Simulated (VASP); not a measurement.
# TiN in VASP: notebook

Runs on TiN. Level: PBE. Tasks: single point, relaxation of the atoms.

All numbers are computed with VASP 6.6.1; they aren't measurements. Logs are shortened: lines on timing, memory, paths and dates and some standing lists are left out, and cuts for length are marked.

**1. The cell of the first run**

The cell holds a slab with vacuum, 6 atoms: a = 3.003 Å, b = 3.003 Å, c = 18.247 Å, α = 90.00°, β = 90.00°, γ = 90.00°.

**2. Single point, PBE**

INCAR

```
PREC = Accurate
ENCUT = 520
EDIFF = 1E-6
ISMEAR = 0
SIGMA = 0.1
LREAL = False
LASPH = True
NELM = 60
ALGO = Normal
ISIF = 2
LWAVE = False
LCHARG = False
LDIPOL = True
IDIPOL = 3
DIPOL = 0.5 0.5 0.497
GGA = PE
NBANDS = 34
```

KPOINTS

```
regular mesh
0
Gamma
  10 10 1
```

POSCAR

```
TiN
1.0
    3.0028555067      0.0000000000      0.0000000000
    0.0000000000      3.0028555067      0.0000000000
    0.0000000000      0.0000000000     18.2466789834
Ti N
3 3
Direct
    0.5000000000      0.5000000000      0.3836314546
    0.0000000000      0.0000000000      0.4971200466
    0.5000000000      0.5000000000      0.6058689594
    0.0000000000      0.0000000000      0.3836314546
    0.5000000000      0.5000000000      0.4952989741
    0.0000000000      0.0000000000      0.6170160888
```

Potentials or basis: VASP PAW PBE potentials, release 64 (Ti_sv, N).

Command:

```console
$ cat potpaw_PBE.64/Ti_sv/POTCAR potpaw_PBE.64/N/POTCAR > POTCAR
$ mpirun -np 1 vasp_std > vasp.out
```

OUTCAR:

```text
PREC = Accurate
   ENCUT = 520
   EDIFF = 1E-6
   ISMEAR = 0
   LREAL = False
   LASPH = True
   NELM = 60
   ISIF = 2
   GGA = PE

 ion  position               nearest neighbor table
   1  0.500  0.500  0.384-   5 2.04   4 2.12   4 2.12   4 2.12   4 2.12
   2  0.000  0.000  0.497-   4 2.07   5 2.12   5 2.12   5 2.12   5 2.12   6 2.19   3 2.91   3 2.91
                             3 2.91   3 2.91
   3  0.500  0.500  0.606-   5 2.02   6 2.13   6 2.13   6 2.13   6 2.13   2 2.91   2 2.91   2 2.91
                             2 2.91
   4  0.000  0.000  0.384-   2 2.07   1 2.12   1 2.12   1 2.12   1 2.12
   5  0.500  0.500  0.495-   3 2.02   1 2.04   2 2.12   2 2.12   2 2.12   2 2.12
   6  0.000  0.000  0.617-   3 2.13   3 2.13   3 2.13   3 2.13   2 2.19

  LATTYP: Found a simple tetragonal cell.
 ALAT       =     3.0028555067
 C/A-ratio  =     6.0764425537

  Lattice vectors:

 A1 = (   3.0028555067,   0.0000000000,   0.0000000000)
 A2 = (   0.0000000000,   3.0028555067,   0.0000000000)
 A3 = (   0.0000000000,   0.0000000000,  18.2466789834)

Analysis of symmetry for initial positions (statically):
=====================================================================
 Subroutine PRICEL returns:
 Original cell was already a primitive cell.

 Routine SETGRP: Setting up the symmetry group for a
 simple tetragonal supercell.

 Subroutine GETGRP returns: Found  8 space group operations
 (whereof  8 operations were pure point group operations)
 out of a pool of 16 trial point group operations.

The static configuration has the point symmetry C_4v.

Analysis of symmetry for dynamics (positions and initial velocities):
=====================================================================
 Subroutine PRICEL returns:
 Original cell was already a primitive cell.

 Routine SETGRP: Setting up the symmetry group for a
 simple tetragonal supercell.

 Subroutine GETGRP returns: Found  8 space group operations
 (whereof  8 operations were pure point group operations)
 out of a pool of 16 trial point group operations.

The dynamic configuration has the point symmetry C_4v.

 Subroutine INISYM returns: Found  8 space group operations
 (whereof  8 operations are pure point group operations),
 and found     1 'primitive' translations

----------------------------------------------------------------------------------------

                                     Primitive cell

  volume of cell :     164.5329

  direct lattice vectors                    reciprocal lattice vectors
[... 101 lines left out ...]
   PSTRESS=    0.0 pullay stress
   NELECT =      51.0000    total number of electrons
   NUPDOWN=      -1.0000    fix difference up-down
   EMIN   =  10.00;   EMAX   =-10.00  energy-range for DOS
   EFERMI =   0.00;   METHOD = LEGACY
   ISMEAR =     0;   SIGMA  =   0.10  broadening in eV -4-tet -1-fermi 0-gaus
   EFERMI_NEDOS =   21; number of points for ismear=-14 and -15
   IALGO  =     38    algorithm
   IMIX   =      4    mixing-type and parameters
     AMIX     =   0.40;   BMIX     =  1.00
     AMIX_MAG =   1.60;   BMIX_MAG =  1.00
  volume/ion in A,a.u.               =      27.42       185.05
  Fermi-wavevector in a.u.,A,eV,Ry     =   1.107934  2.093692 16.701401  1.227518
  Thomas-Fermi vector in A             =   2.244455
   LORBIT       =      0    0 simple, 1 ext, 2 COOP (PROOUT), +10 PAW based schemes
   GGA     = PE    functional components
   LHFCALC =     F    Hartree Fock is set to
   AEXX    =    0.0000 exact exchange contribution
   IVDW    =     0    specifies the selected vdW correction
   LEPSILON=     F    determine dielectric tensor
   LRPA    =     F    only Hartree local field effects (RPA)
 non-spin polarized calculation
 Gauss-broadening in eV      SIGMA  =   0.10
  energy-cutoff  :      520.00
  volume of cell :      164.53
 maximum number of plane-waves:      4466
 NGX is ok and might be reduce to    24
   NGX = 11   NGY = 11   NGZ = 67

 dipolmoment           0.000000      0.000000     -0.215128 electrons x Angstroem

 number of electron      50.9999998 magnetization

 dipolmoment           0.000000      0.000000      0.025969 electrons x Angstroem

 Free energy of the ion-electron system (eV)
  ---------------------------------------------------
  ext. energy  EPLUGINS =         0.00000000
  ---------------------------------------------------
  free energy    TOTEN  =       -57.34729880 eV

  energy without entropy =      -57.32854973  energy(sigma->0) =      -57.33792427

 E-fermi :   2.2283     XC(G=0):  -5.5479

 val. band max:        2.2230927092   @ k =   0.0000   0.0000   0.0000
 cond. band min:       2.2434817154   @ k =   0.1000   0.0000   0.0000
 fundamental gap:      0.0203890061
 Fermi energy:         2.2282794609

 k-point     1 :       0.0000    0.0000    0.0000
  band No.  band energies     occupation
      1     -55.7770      2.00000
      2     -55.6365      2.00000
      3     -55.4152      2.00000
      4     -32.2402      2.00000
      5     -32.0757      2.00000
      6     -31.8610      2.00000
[... 766 lines left out ...]
     33       4.6243      0.00000
     34       4.6799      0.00000

------------------------ aborting loop because EDIFF is reached ----------------------------------------

 vacuum level on the upper side and lower side of the slab       (xc-potential included)        -0.081        -0.601

  FORCE on cell =-STRESS in cart. coord.  units (eV):
  Direction    XX          YY          ZZ          XY          YZ          ZX
  --------------------------------------------------------------------------------------
  -------------------------------------------------------------------------------------
  Total       -4.2016356     -4.2016356      0.1228303      0.0000000     -0.0000000      0.0000000
  in kB      -40.9144072    -40.9144072      1.1960883      0.0000000     -0.0000000      0.0000000
  external PRESSURE =     -26.8775754 kB  Pullay stress =       0.0000000 kB

 VOLUME and BASIS-vectors are now :
 -----------------------------------------------------------------------------
  energy-cutoff  :      520.00
  volume of cell :      164.53
      direct lattice vectors                 reciprocal lattice vectors
     3.002855507  0.000000000  0.000000000     0.333016357  0.000000000  0.000000000
     0.000000000  3.002855507  0.000000000     0.000000000  0.333016357  0.000000000
     0.000000000  0.000000000 18.246678983     0.000000000  0.000000000  0.054804494

 POSITION                                       TOTAL-FORCE (eV/Angst)
 -----------------------------------------------------------------------------------
      1.50143      1.50143      7.00000         0.000000      0.000000      1.735312
      0.00000      0.00000      9.07079        -0.000000      0.000000      0.004298
      1.50143      1.50143     11.05510        -0.000000      0.000000      0.027071
      0.00000      0.00000      7.00000        -0.000000      0.000000     -1.782515
      1.50143      1.50143      9.03756        -0.000000     -0.000000      0.005385
      0.00000      0.00000     11.25849        -0.000000     -0.000000      0.010448
 -----------------------------------------------------------------------------------
    total drift:                                0.000000      0.000000      0.000610

  FREE ENERGIE OF THE ION-ELECTRON SYSTEM (eV)
  ---------------------------------------------------
  free  energy   TOTEN  =       -57.3472987992 eV

  energy  without entropy=      -57.3285497317  energy(sigma->0) =      -57.33792427

 vacuum level on the upper side and lower side of the slab         4.927         4.372
```

Run time: 93 s. Hardware: 1 thread of Intel Xeon Platinum 8559C (Emerald Rapids), shared host; peak memory 0.31 GiB.

What came out:

```
Free energy   : -57.3473 eV
Largest force : 1.783 eV/Å
```

Forces on the atoms (eV/Å):
```
Ti   0.000  0.000  1.735
Ti   0.000  0.000  0.004
Ti   0.000  0.000  0.027
N    0.000  0.000 -1.783
N    0.000  0.000  0.005
N    0.000  0.000  0.010
```

**3. Single point, PBE**

INCAR is that of step 2.

KPOINTS is that of step 2.

POSCAR

```
TiN
1.0
    3.0028555063      0.0000000000      0.0000000000
    0.0000000000      3.0028555063      0.0000000000
    0.0000000000      0.0000000000     18.2466789829
Ti N
3 3
Direct
    0.5000000000      0.5000000000      0.3836314546
    0.0000000000      0.0000000000      0.4971200472
    0.5000000000      0.5000000000      0.6058689586
    0.0000000000      0.0000000000      0.3836314546
    0.5000000000      0.5000000000      0.4952989733
    0.0000000000      0.0000000000      0.6170160855
```

Potentials or basis: VASP PAW PBE potentials, release 64 (Ti_sv, N).

Command:

```console
$ cat potpaw_PBE.64/Ti_sv/POTCAR potpaw_PBE.64/N/POTCAR > POTCAR
$ mpirun -np 1 vasp_std > vasp.out
```

It took 7.9 min on 1 thread of AMD EPYC, shared host; peak memory 0.28 GiB.

Results (log left out):

```
Free energy   : -57.3473 eV
Largest force : 1.783 eV/Å
```

Forces on the atoms (eV/Å):
```
Ti   0.000  0.000  1.735
Ti   0.000  0.000  0.004
Ti   0.000  0.000  0.027
N    0.000  0.000 -1.783
N    0.000  0.000  0.005
N    0.000  0.000  0.010
```

Levels at points of the mesh, in eV from the Fermi level:
| k point | band 22 | band 23 | band 24 | band 25 | band 26 | band 27 | band 28 | band 29 |
| --- | --- | --- | --- | --- | --- | --- | --- | --- |
| (0.00, 0.00, 0.00) | -2.51 | -2.51 | -2.00 | -2.00 | -1.79 | -0.79 | -0.13 | -0.01 |
| (0.50, 0.00, 0.00) | -4.73 | -4.60 | -4.31 | 0.81 | 0.93 | 1.12 | 1.46 | 1.48 |
| (0.50, 0.50, 0.00) | -3.83 | -3.69 | -2.41 | -2.03 | -2.03 | 0.47 | 0.47 | 1.21 |

**4. Relaxation of the atoms, PBE**

INCAR

```
SYSTEM = TiN
ALGO = Normal ; DIPOL = 0.5 0.5 0.500
EDIFF = 1E-7 ; EDIFFG = -0.03
ENCUT = 520 ; GGA = PE
IBRION = 2 ; IDIPOL = 3
ISIF = 2 ; ISMEAR = 0
LASPH = .True. ; LCHARG = .False.
LDIPOL = .True. ; LREAL = .False.
LWAVE = .False. ; NELM = 60
NSW = 70 ; PREC = Accurate
SIGMA = 0.1
```

KPOINTS

```
k-points
0
Gamma
  10 10 1
  0 0 0
```

POSCAR

```
TiN
1.0
    3.0028555066      0.0000000000      0.0000000000
    0.0000000000      3.0028555066      0.0000000000
    0.0000000000      0.0000000000     18.2466789833
Ti N
3 3
Selective dynamics
Direct
    0.5000000000      0.5000000000      0.3836314546  F F F
    0.0000000000      0.0000000000      0.5000000000  T T T
    0.5000000000      0.5000000000      0.6163685454  T T T
    0.0000000000      0.0000000000      0.3836314546  F F F
    0.5000000000      0.5000000000      0.5000000000  T T T
    0.0000000000      0.0000000000      0.6163685454  T T T
```

Command:

```console
$ cat potpaw_PBE.64/Ti_sv/POTCAR potpaw_PBE.64/N/POTCAR > POTCAR
$ mpirun -np 1 vasp_std > vasp.out
```

It took 10 min on 1 thread of Intel Xeon 6975P-C (Granite Rapids), shared host; peak memory 0.32 GiB.

It converged, with:

```
Free energy               : -57.3474 eV
Energy gained by relaxing : 32.7 meV/atom
Ionic steps               : 12
```

Step by step:
```csv
step,energy change (eV),largest force on free atoms (eV/Å),pressure (GPa)
1,0.0000,1.7794,-4.27
2,-0.1505,0.6543,-3.90
3,-0.1650,0.5162,-3.72
4,-0.1787,0.2515,-3.72
5,-0.1833,0.2379,-3.69
6,-0.1888,0.2264,-3.46
7,-0.1941,0.1928,-2.87
8,-0.1952,0.1370,-2.63
9,-0.1961,0.0857,-2.73
10,-0.1964,0.0337,-2.71
11,-0.1964,0.0303,-2.71
12,-0.1964,0.0181,-2.73
```

Final structure:
```cif
data_structure
_symmetry_space_group_name_H-M 'P 1'
_symmetry_Int_Tables_number 1
_cell_length_a 3.0029
_cell_length_b 3.0029
_cell_length_c 18.2467
_cell_angle_alpha 90.000
_cell_angle_beta 90.000
_cell_angle_gamma 90.000
_cell_volume 164.53
loop_
_atom_site_label
_atom_site_type_symbol
_atom_site_fract_x
_atom_site_fract_y
_atom_site_fract_z
_atom_site_occupancy
Ti1 Ti 0.50000 0.50000 0.38363 1
Ti2 Ti 0.00000 0.00000 0.49716 1
Ti3 Ti 0.50000 0.50000 0.60607 1
N1 N 0.00000 0.00000 0.38363 1
N2 N 0.50000 0.50000 0.49540 1
N3 N 0.00000 0.00000 0.61711 1
```

Levels at points of the mesh, in eV from the Fermi level:
| k point | band 23 | band 24 | band 25 | band 26 | band 27 | band 28 |
| --- | --- | --- | --- | --- | --- | --- |
| (0.00, 0.00, 0.00) | -2.51 | -2.00 | -2.00 | -1.79 | -0.80 | -0.13 |
| (0.50, 0.00, 0.00) | -4.60 | -4.31 | 0.81 | 0.93 | 1.12 | 1.46 |
| (0.50, 0.50, 0.00) | -3.69 | -2.42 | -2.03 | -2.03 | 0.46 | 0.46 |

Caveat: the bands computed are all filled at some k points, so no gap is given.

A second look at the settings:

There is a warning in the output of one of the VASP runs behind these results (TiN, PBE, 10×10×1 mesh):

```
Your highest band is occupied at some k-points! Unless you are
performing a calculation for an insulator or semiconductor, without
unoccupied bands, you have included TOO FEW BANDS!! Please increase
the parameter NBANDS in file INCAR to ensure that the highest band
is unoccupied at all k-points. It is always recommended to include
a few unoccupied bands to accelerate the convergence of
molecular-dynamics runs (even for insulators or semiconductors),
since the presence of unoccupied bands improves wavefunction
prediction and helps to suppress 'band-crossings'.
```

With 30 bands the highest one wasn't always empty. A run without an empty band can't tell whether further states should be occupied, and if they should, its results are off.

The run was repeated with this line in the INCAR, all else as before:

```
NBANDS = 42
```

The warning no longer appears.

|  | first run | second run |
| --- | --- | --- |
| energy per atom, σ → 0 (eV) | -9.5563 | -9.5563 |
| pressure (GPa) | -2.73 | -2.74 |

Here the values hardly move, which could only be known by checking.

Both runs used VASP 6.6.1, the later one in a build with local bug fixes. The second took 18 min on one core of an Intel Xeon 6975P-C, on a shared host.
